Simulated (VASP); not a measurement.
# What goes wrong when the modes of TePb are computed with a bad input, part 2 of 2

Some phonon runs on TePb get a fault in the input on purpose. Which of them show, and how? The starting structure is a measured crystal structure from the Crystallography Open Database.

VASP 6.6.1.

Results so far: reference T1u 35.0 cm⁻¹.

## 3. Modes with finite displacements, else as the reference

Level of this step: LDA; plane waves and PAW (Pb_d, Te) (VASP).

Against step 2 the input has IBRION = 6, NFREE = 2, POTIM = 0.015 and no LEPSILON (also changed: NSW).

INCAR reads:

```
SYSTEM = TePb
PREC = Accurate
ENCUT = 450
EDIFF = 1E-08
NELM = 100
ISMEAR = 0
SIGMA = 0.03
LREAL = .FALSE.
ALGO = Normal
GGA = CA
NBANDS = 16
LORBIT = 11
LWAVE = .FALSE.
LCHARG = .FALSE.
KPAR = 2
IBRION = 6
NFREE = 2
POTIM = 0.015
NSW = 1
ISIF = 2
```

POSCAR reads:

```
TePb
1.0
    0.0000000000      3.1930516729      3.1930516729
    3.1930516729      0.0000000000      3.1930516729
    3.1930516729      3.1930516729      0.0000000000
Pb Te
1 1
Direct
    0.0000000000      0.0000000000      0.0000000000
    0.5000000000      0.5000000000      0.5000000000
```

KPOINTS reads:

```
Automatic mesh
0
Gamma
6 6 6
0 0 0
```

Potentials, in the order of the species: Pb_d and Te (LDA family, release 64).

Command:

```
$ mpirun -np 2 vasp_std
```

The log of the run:

```text
[... set-up lines as in an earlier step ...]
 entering main loop
       N       E                     dE             d eps       ncg     rms          rms(c)
[... 15 cycles as in an earlier step ...]
   1 F= -.87760288E+01 E0= -.87760288E+01  d E =-.623608E-22
[...]
2 F= -.87759888E+01 E0= -.87759888E+01  d E =-.148487E-21
[...]
3 F= -.87759888E+01 E0= -.87759888E+01  d E =-.166893E-21
[...]
4 F= -.87759887E+01 E0= -.87759887E+01  d E =-.167801E-21
[...]
5 F= -.87759887E+01 E0= -.87759887E+01  d E =-.164022E-21
 Finite differences progress:
  Degree of freedom:   2/  2
  Displacement:        2/  2
  Total:               4/  4
```

Run time: 19 s. Hardware: 2 MPI ranks of AMD EPYC 9R45, shared host; peak memory 0.31 GiB; 36 s of CPU time.

From OUTCAR (step 3):

```text
  Total        0.0038931      0.0000764      0.0000764      0.0000000      0.0000000      0.0000000
  in kB        0.0957995      0.0018810      0.0018810      0.0000000      0.0000000      0.0000000
  external PRESSURE =       0.0331872 kB  Pullay stress =       0.0000000 kB

 POSITION                                       TOTAL-FORCE (eV/Angst)
 -----------------------------------------------------------------------------------
      0.00000      0.00000      0.00000        -0.005395      0.000000      0.000000
      3.17805      3.19305      3.19305         0.005395      0.000000      0.000000
 -----------------------------------------------------------------------------------
    total drift:                               -0.000005      0.000000      0.000000

  FREE ENERGIE OF THE ION-ELECTRON SYSTEM (eV)
  ---------------------------------------------------
  free  energy   TOTEN  =        -8.7759887411 eV

  energy  without entropy=       -8.7759887411  energy(sigma->0) =       -8.77598874

[... 2 parts as in an earlier step ...]

[... 1 further part left out ...]
[key lines of the parts left out:]
E-fermi :   6.0865
```

The last energy, forces and stress in OUTCAR belong to the last displaced cell, not to that of POSCAR.

With finite displacements, else as the reference the mode is T1u 34.9 cm⁻¹, -0.1 cm⁻¹ from the reference.

## 4. Modes with a structure that was not relaxed

A slip made on purpose: a structure that was not relaxed. Against step 2 the input has another starting structure (also changed: NELM).

Edit INCAR of step 3 so:

```diff
@@ -4,3 +4,3 @@
 EDIFF = 1E-08
-NELM = 100
+NELM = 60
 ISMEAR = 0
@@ -15,6 +15,4 @@
 KPAR = 2
-IBRION = 6
-NFREE = 2
-POTIM = 0.015
-NSW = 1
+IBRION = 8
+LEPSILON = .TRUE.
 ISIF = 2
```

POSCAR reads:

```
TePb
1.0
    0.0000000000      3.2310000000      3.2310000000
    3.2310000000      0.0000000000      3.2310000000
    3.2310000000      3.2310000000      0.0000000000
Pb Te
1 1
Direct
    0.0000000000      0.0000000000      0.0000000000
    0.5000000000      0.5000000000      0.5000000000
```

KPOINTS is that of step 3.

Command:

```
$ mpirun -np 2 vasp_std
```

The log of the run:

```text
[... set-up lines as in an earlier step ...]
 entering main loop
       N       E                     dE             d eps       ncg     rms          rms(c)
DAV:   1     0.140992454175E+03    0.14099E+03   -0.85670E+03   520   0.108E+03
DAV:   2    -0.233309165892E+00   -0.14123E+03   -0.13766E+03   600   0.290E+02
DAV:   3    -0.867486898692E+01   -0.84416E+01   -0.84275E+01   616   0.768E+01
DAV:   4    -0.888636010790E+01   -0.21149E+00   -0.21146E+00   720   0.148E+01
[...]
DAV:  11    -0.876402629083E+01   -0.15669E-05   -0.86489E-06   696   0.155E-02    0.583E-03
DAV:  12    -0.876402633843E+01   -0.47601E-07   -0.50254E-07   688   0.884E-03    0.414E-03
DAV:  13    -0.876402633072E+01    0.77084E-08   -0.19789E-08   616   0.114E-03
   1 F= -.87640263E+01 E0= -.87640263E+01  d E =-.278789E-12
 Linear response reoptimize wavefunctions to high precision
DAV:   1    -0.876402632555E+01    0.51675E-08   -0.31791E-08   728   0.167E-03
DAV:   2    -0.876402632576E+01   -0.20782E-09   -0.24816E-09   504   0.262E-04
[...]
RMM:  12    -0.337321834864E+00   -0.81150E-08    0.82921E-09  1743   0.110E-04    0.339E-06
 first order change of Fermi-energy   0.41849E-02
 force on displaced ion       1 direction 1 :  -0.009   0.000   0.000
 Born effective charge ion    1 direction 1 :   5.669   0.000   0.000
 Linear response progress:
  Degree of freedom:   2/  2
       N       E                     dE             d eps       ncg     rms          rms(c)
RMM:   1    -0.508404740361E-01   -0.50840E-01    0.44990E-02  1972   0.901E-01
RMM:   2    -0.494589763563E-01    0.13815E-02   -0.11602E-03  1687   0.295E-01    0.516E-02
RMM:   3    -0.498580649196E-01   -0.39909E-03   -0.72240E-04  1810   0.132E-01    0.467E-02
RMM:   4    -0.500090904120E-01   -0.15103E-03   -0.52933E-05  1720   0.443E-02    0.257E-02
[...]
RMM:  12    -0.501281530779E-01   -0.34613E-08    0.10084E-07  1648   0.394E-05    0.266E-06
RMM:  13    -0.501281496095E-01    0.34684E-08    0.10074E-07  1255   0.296E-05    0.110E-06
RMM:  14    -0.501281501620E-01   -0.55249E-09    0.98855E-08   900   0.263E-05    0.479E-07
 first order change of Fermi-energy  -0.48977E-02
 force on displaced ion       2 direction 1 :  -0.031   0.000   0.000
 Born effective charge ion    2 direction 1 :  -5.690   0.000   0.000
 Born effective charges drift removed
 Linear response finished
```

Elapsed: 74 s, on 2 MPI ranks; peak memory 0.41 GiB; 2.5 min of CPU time.

Parts of OUTCAR (step 4):

```text
  Total       -0.6763136     -0.6763136     -0.6763136      0.0000000     -0.0000000     -0.0000000
  in kB      -16.0626742    -16.0626742    -16.0626742      0.0000000     -0.0000000     -0.0000000
  external PRESSURE =     -16.0626742 kB  Pullay stress =       0.0000000 kB

 POSITION                                       TOTAL-FORCE (eV/Angst)
 -----------------------------------------------------------------------------------
      0.00000      0.00000      0.00000         0.000000      0.000000     -0.000000
      3.23100      3.23100      3.23100        -0.000000     -0.000000      0.000000
 -----------------------------------------------------------------------------------
    total drift:                                0.000000     -0.000000     -0.000000

 MACROSCOPIC STATIC DIELECTRIC TENSOR (including local field effects in DFT)
 ------------------------------------------------------
          33.147428     0.000000    -0.000000
           0.000000    33.147428    -0.000000
           0.000000     0.000000    33.147428
 ------------------------------------------------------

 MACROSCOPIC STATIC DIELECTRIC TENSOR IONIC CONTRIBUTION
 ------------------------------------------------------
        3811.303155    -0.000000     0.000000
          -0.000000  3811.303155     0.000000
           0.000000     0.000000  3811.303155
 ------------------------------------------------------

[... 1 part as in an earlier step ...]

[... 1 further part left out ...]
```

With a structure that was not relaxed the mode is T1u 9.0 cm⁻¹, -26.0 cm⁻¹ from the reference.

## 5. Modes with a displacement typed far too large

A slip made on purpose: a displacement typed far too large. Against step 2 the input has IBRION = 6, NFREE = 2, POTIM = 0.25 and no LEPSILON (also changed: NELM and NSW).

Edit INCAR of step 4 so:

```diff
@@ -15,4 +15,6 @@
 KPAR = 2
-IBRION = 8
-LEPSILON = .TRUE.
+IBRION = 6
+NFREE = 2
+POTIM = 0.25
+NSW = 1
 ISIF = 2
```

POSCAR reads:

```
TePb
1.0
    0.0000000000      3.1930516729      3.1930516729
    3.1930516729      0.0000000000      3.1930516729
    3.1930516729      3.1930516729      0.0000000000
Pb Te
1 1
Direct
    0.0000000000      0.0000000000      0.0000000000
    0.5000000000      0.5000000000      0.5000000000
```

KPOINTS is that of step 4.

Command:

```
$ mpirun -np 2 vasp_std
```

The log of the run:

```text
[... set-up lines as in an earlier step ...]
 entering main loop
       N       E                     dE             d eps       ncg     rms          rms(c)
[... 15 cycles as in an earlier step ...]
   1 F= -.87760288E+01 E0= -.87760288E+01  d E =-.623608E-22
[...]
2 F= -.87759888E+01 E0= -.87759888E+01  d E =-.148487E-21
[...]
3 F= -.87759888E+01 E0= -.87759888E+01  d E =-.166893E-21
[...]
4 F= -.87759887E+01 E0= -.87759887E+01  d E =-.167801E-21
[...]
5 F= -.87759887E+01 E0= -.87759887E+01  d E =-.164022E-21
 Finite differences progress:
  Degree of freedom:   2/  2
  Displacement:        2/  2
  Total:               4/  4
```

It took 19 s on 2 MPI ranks; peak memory 0.31 GiB; 38 s of CPU time.

OUTCAR, selected parts (step 5):

```text
[... 6 parts as in an earlier step ...]

[... 1 further part left out ...]
[key lines of the parts left out:]
E-fermi :   6.0865
```

With a displacement typed far too large the mode is T1u 34.9 cm⁻¹, as with finite displacements, else as the reference.

## 6. Modes with a loose electronic threshold

A slip made on purpose: a loose electronic threshold. Against step 2 the input has EDIFF = 1E-04, IBRION = 6, NFREE = 2, POTIM = 0.015 and no LEPSILON (also changed: NELM and NSW).

Edit INCAR of step 5 so:

```diff
@@ -3,3 +3,3 @@
 ENCUT = 450
-EDIFF = 1E-08
+EDIFF = 1E-04
 NELM = 60
@@ -17,3 +17,3 @@
 NFREE = 2
-POTIM = 0.25
+POTIM = 0.015
 NSW = 1
```

POSCAR is that of step 5.

KPOINTS is that of step 5.

Command:

```
$ mpirun -np 2 vasp_std
```

The log of the run:

```text
[... set-up lines as in an earlier step ...]
 entering main loop
       N       E                     dE             d eps       ncg     rms          rms(c)
[... 8 cycles as in an earlier step ...]
DAV:   9    -0.877603236587E+01    0.43111E-04   -0.77876E-04   744   0.270E-01
   1 F= -.87760324E+01 E0= -.87760324E+01  d E =-.810330E-11
[...]
2 F= -.87759975E+01 E0= -.87759975E+01  d E =-.586319E-25
[...]
3 F= -.87760211E+01 E0= -.87760211E+01  d E =-.389823E-21
[...]
4 F= -.87760002E+01 E0= -.87760002E+01  d E =-.289169E-21
[...]
5 F= -.87759915E+01 E0= -.87759915E+01  d E =-.139704E-21
 Finite differences progress:
  Degree of freedom:   2/  2
  Displacement:        2/  2
  Total:               4/  4
```

Run time: 9.2 s. Hardware: 2 MPI ranks; peak memory 0.31 GiB.

From OUTCAR (step 6):

```text
  Total        0.0030031     -0.0026927     -0.0026927     -0.0000000      0.0000000      0.0000000
  in kB        0.0738980     -0.0662598     -0.0662598     -0.0000000      0.0000000      0.0000000
  external PRESSURE =      -0.0195405 kB  Pullay stress =       0.0000000 kB

 POSITION                                       TOTAL-FORCE (eV/Angst)
 -----------------------------------------------------------------------------------
      0.00000      0.00000      0.00000        -0.006105      0.000000      0.000000
      3.17805      3.19305      3.19305         0.006105      0.000000      0.000000
 -----------------------------------------------------------------------------------
    total drift:                               -0.000307      0.000002      0.000002

  FREE ENERGIE OF THE ION-ELECTRON SYSTEM (eV)
  ---------------------------------------------------
  free  energy   TOTEN  =        -8.7759915440 eV

  energy  without entropy=       -8.7759915440  energy(sigma->0) =       -8.77599154

[... 2 parts as in an earlier step ...]

[... 1 further part left out ...]
[key lines of the parts left out:]
E-fermi :   6.0868
```

Three frequencies should lie near zero, those of the translations, and here fewer than three do (the smallest in size are -16.5, -16.5 and -16.5 cm⁻¹), so no mode of this run is used. As printed, the frequencies run from -16.5 to 45.0 cm⁻¹, imaginary ones as negative numbers.

## 7. Modes with a cutoff far too low

A slip made on purpose: a cutoff far too low. Against step 2 the input has ENCUT = 130 (also changed: NELM).

INCAR reads:

```
SYSTEM = TePb
PREC = Accurate
ENCUT = 130
EDIFF = 1E-08
NELM = 60
ISMEAR = 0
SIGMA = 0.03
LREAL = .FALSE.
ALGO = Normal
GGA = CA
NBANDS = 16
LORBIT = 11
LWAVE = .FALSE.
LCHARG = .FALSE.
KPAR = 2
IBRION = 8
LEPSILON = .TRUE.
ISIF = 2
```

POSCAR is that of step 6.

KPOINTS is that of step 6.

Command:

```
$ mpirun -np 2 vasp_std
```

The log of the run:

```text
[... set-up lines as in an earlier step ...]
 entering main loop
       N       E                     dE             d eps       ncg     rms          rms(c)
DAV:   1     0.564414546046E+02    0.56441E+02   -0.50786E+03   664   0.353E+02
DAV:   2     0.955319911698E+01   -0.46888E+02   -0.46291E+02   680   0.127E+02
DAV:   3     0.903138512372E+01   -0.52181E+00   -0.52158E+00   544   0.135E+01
DAV:   4     0.902970544656E+01   -0.16797E-02   -0.16796E-02   728   0.786E-01
[...]
DAV:  13     0.117733227844E+02   -0.27516E-07   -0.17173E-07   624   0.268E-03    0.226E-03
DAV:  14     0.117733228103E+02    0.25949E-07   -0.12259E-07   544   0.189E-03    0.472E-04
DAV:  15     0.117733228084E+02   -0.19468E-08   -0.35282E-09   336   0.265E-04
   1 F= 0.11773323E+02 E0= 0.11773323E+02  d E =-.114203E-12
 Linear response reoptimize wavefunctions to high precision
DAV:   1     0.117733228074E+02   -0.90904E-09   -0.68995E-10   448   0.101E-04
DAV:   2     0.117733228074E+02   -0.44110E-10   -0.32156E-11   336   0.263E-05
 Linear response G [H, r] |phi>, progress :
  Direction:   1
[...]
RMM:  13    -0.570485895024E+00   -0.74967E-08    0.36121E-09  1090   0.514E-06    0.491E-07
 first order change of Fermi-energy   0.75437E-03
 force on displaced ion       1 direction 1 :   1.024   0.000   0.000
 Born effective charge ion    1 direction 1 :   8.766   0.000   0.000
 Linear response progress:
  Degree of freedom:   2/  2
       N       E                     dE             d eps       ncg     rms          rms(c)
RMM:   1    -0.482299602510E-01   -0.48230E-01    0.54940E-02  1763   0.792E-01
RMM:   2    -0.482959321589E-01   -0.65972E-04   -0.16310E-03  1456   0.152E-01    0.193E-01
RMM:   3    -0.484340776671E-01   -0.13815E-03   -0.40284E-05  1518   0.260E-02    0.127E-01
RMM:   4    -0.487114941316E-01   -0.27742E-03   -0.32752E-05  1527   0.258E-02    0.571E-03
[...]
RMM:   8    -0.486697238995E-01    0.55864E-06   -0.30419E-10  1616   0.583E-05    0.168E-04
RMM:   9    -0.486696047043E-01    0.11920E-06   -0.11759E-09  1523   0.194E-05    0.273E-05
RMM:  10    -0.486695968823E-01    0.78220E-08   -0.41434E-10  1414   0.481E-06    0.321E-06
 first order change of Fermi-energy  -0.10386E-02
 force on displaced ion       2 direction 1 :   1.076   0.000   0.000
 Born effective charge ion    2 direction 1 :  -6.300   0.000   0.000
 Born effective charges drift removed
 Linear response finished
```

Elapsed: 12 s, on 2 MPI ranks; peak memory 0.21 GiB.

OUTCAR, selected parts (step 7):

```text
  Total     -155.6362481   -155.6362481   -155.6362481     -0.0000000      0.0000000      0.0000000
  in kB    -3829.7771107  -3829.7771107  -3829.7771107     -0.0000000      0.0000000      0.0000000
  external PRESSURE =   -3829.7771107 kB  Pullay stress =       0.0000000 kB

 POSITION                                       TOTAL-FORCE (eV/Angst)
 -----------------------------------------------------------------------------------
      0.00000      0.00000      0.00000        -0.000000     -0.000000     -0.000000
      3.19305      3.19305      3.19305         0.000000      0.000000      0.000000
 -----------------------------------------------------------------------------------
    total drift:                               -0.000000      0.000000      0.000000

 MACROSCOPIC STATIC DIELECTRIC TENSOR (including local field effects in DFT)
 ------------------------------------------------------
          36.580074    -0.000000     0.000000
          -0.000000    36.580074     0.000000
          -0.000000    -0.000000    36.580074
 ------------------------------------------------------

 MACROSCOPIC STATIC DIELECTRIC TENSOR IONIC CONTRIBUTION
 ------------------------------------------------------
           0.000000     0.000000     0.000000
           0.000000     0.000000     0.000000
           0.000000     0.000000     0.000000
 ------------------------------------------------------

[... 1 part as in an earlier step ...]

[... 1 further part left out ...]
```

With a cutoff far too low the mode is T1u -60.3 cm⁻¹; T1u, real with the reference, turns imaginary. Imaginary, given as negative numbers: T1u.

## 8. The runs compared

| run | ended | T1u | imaginary modes, each partner counted | method | core minutes |
| --- | --- | --- | --- | --- | --- |
| reference | converged | 35.0 | 0 | perturbation theory | 2.37 |
| finite displacements, else as the reference | converged | 34.9 | 0 | finite displacements | 0.62 |
| a structure that was not relaxed | converged | 9.0 | 0 | perturbation theory | 2.47 |
| a displacement typed far too large | converged | 34.9 | 0 | finite displacements | 0.647 |
| a loose electronic threshold | finished, not usable | - | - | finite displacements | 0.307 |
| a cutoff far too low | converged | -60.3 | 3 | perturbation theory | 0.413 |

Modes are in cm⁻¹, degenerate ones as one, matched between runs by symmetry and order. A number in brackets counts the listed modes of one symmetry from the lowest. The symmetry labels come from an automatic analysis and can be wrong where levels nearly coincide. Core minutes are wall time times ranks of the run shown, on a shared host.

## 9. Outcome

| Item | Value |
| --- | --- |
| T1u, reference | 35.0 cm⁻¹ |
| T1u, finite displacements, else as the reference | 34.9 cm⁻¹ |
| T1u, a structure that was not relaxed | 9.0 cm⁻¹ |
| T1u, a displacement typed far too large | 34.9 cm⁻¹ |
| T1u, a cutoff far too low | -60.3 cm⁻¹ |
| run with a loose electronic threshold | finished, not usable |

What this shows: Finished, but so rough that the translations don't all come out near zero: a loose electronic threshold. Finished, but with signs in the output that stand out against the reference: a structure that was not relaxed, with modes off by up to -26 cm⁻¹, in T1u (signs: a pressure of -1.6 GPa on the undisplaced cell); a cutoff far too low, with T1u turned imaginary (signs: a pressure of -383.0 GPa on the undisplaced cell and imaginary modes). The displacement typed far too large never took effect: VASP put its default in its place. Runs with finite displacements are held against the sound run of that kind. The dielectric constants and Born charges in the logs aren't compared here; at a small gap they can be far off, and in a run without a gap they mean nothing. The frequencies are harmonic, and the splitting of polar modes by their long-range field is left out. Further runs on this material are not shown.

## A fault in the set-up: too coarse a k mesh for the modes

The input and log of the main run discussed here aren't shown above.

The reference modes, of the phonon run of TePb at LDA with ENCUT = 450, a volume of 32.56 Å³ an atom, a 6×6×6 mesh and EDIFF = 1e-08, come from a 6×6×6 mesh. Force constants can need a much denser mesh than the energy does, above all for a soft mode, which is a small difference of large terms, or where a displacement moves states near the Fermi level. VASP doesn't warn of that.

Below, "first run" is the phonon run of TePb at LDA with ENCUT = 450, a volume of 32.56 Å³ an atom, a 6×6×6 mesh and EDIFF = 1e-08, whose input and log are not printed here. The reruns have denser meshes, and leave the response to a field out to save time. Changes from the first run's INCAR to the rerun's:

```diff
-LEPSILON = .TRUE.
```

The rerun's KPOINTS:

```
Automatic mesh
0
Gamma
16 16 16
0 0 0
```

The runs side by side (optical modes are numbered from each first run's own lowest and followed by their patterns; imaginary ones are negative):

| run | k mesh | optical mode 1 (cm⁻¹) | wall time |
| --- | --- | --- | --- |
| first run | 6×6×6 | 35.0 | 71 s on 2 ranks |
| the same again | 6×6×6 | 35.0 | 2.3 min on 2 ranks |
| test | 8×8×8 | 43.8 | 59 s on 2 ranks |
| test | 10×10×10 | 46.8 | 2.2 min on 2 ranks |
| test | 12×12×12 | 47.8 | 2 min on 2 ranks |
| rerun | 16×16×16 | 48.4 | 4.1 min on 4 ranks |

The last three rows agree within 1.7 cm⁻¹, so the tabulated values have converged to about that. The first run was on 2 MPI ranks of AMD EPYC 9R45 (Zen 5), shared host. The later ones used another build of VASP 6.6.1, on AMD EPYC (Zen 3 and Zen 4) in virtual machines on shared hosts, so their times compare only roughly.

The following had the same fault, and got the rerun's setting too:

| run | quantity | first | rerun | wall time of the rerun |
| --- | --- | --- | --- | --- |
| LDA phonon run (step 3) | optical mode 1 (cm⁻¹) | 34.9 | 48.2 | 7.1 min on 2 ranks |

Optical mode 1 goes from 35.0 to 48.4 cm⁻¹ (+38.1 %). The rerun replaces the reference's values. Runs above that weren't repeated still carry their own mesh's error, and shouldn't be taken as converged.

[Lines on the potential files, build, host, timing and source positions are cut from VASP's logs without a mark.]

[Logs are printed without paths, hosts, clocks, repeated set-up lines and the standing remarks that a program may print on its own settings, such as how far it seeks lower states.]

[Hosts, paths, dates, database ids (printed as entryN), source tags and the programs' standing remarks are cut or masked in the printed files.]
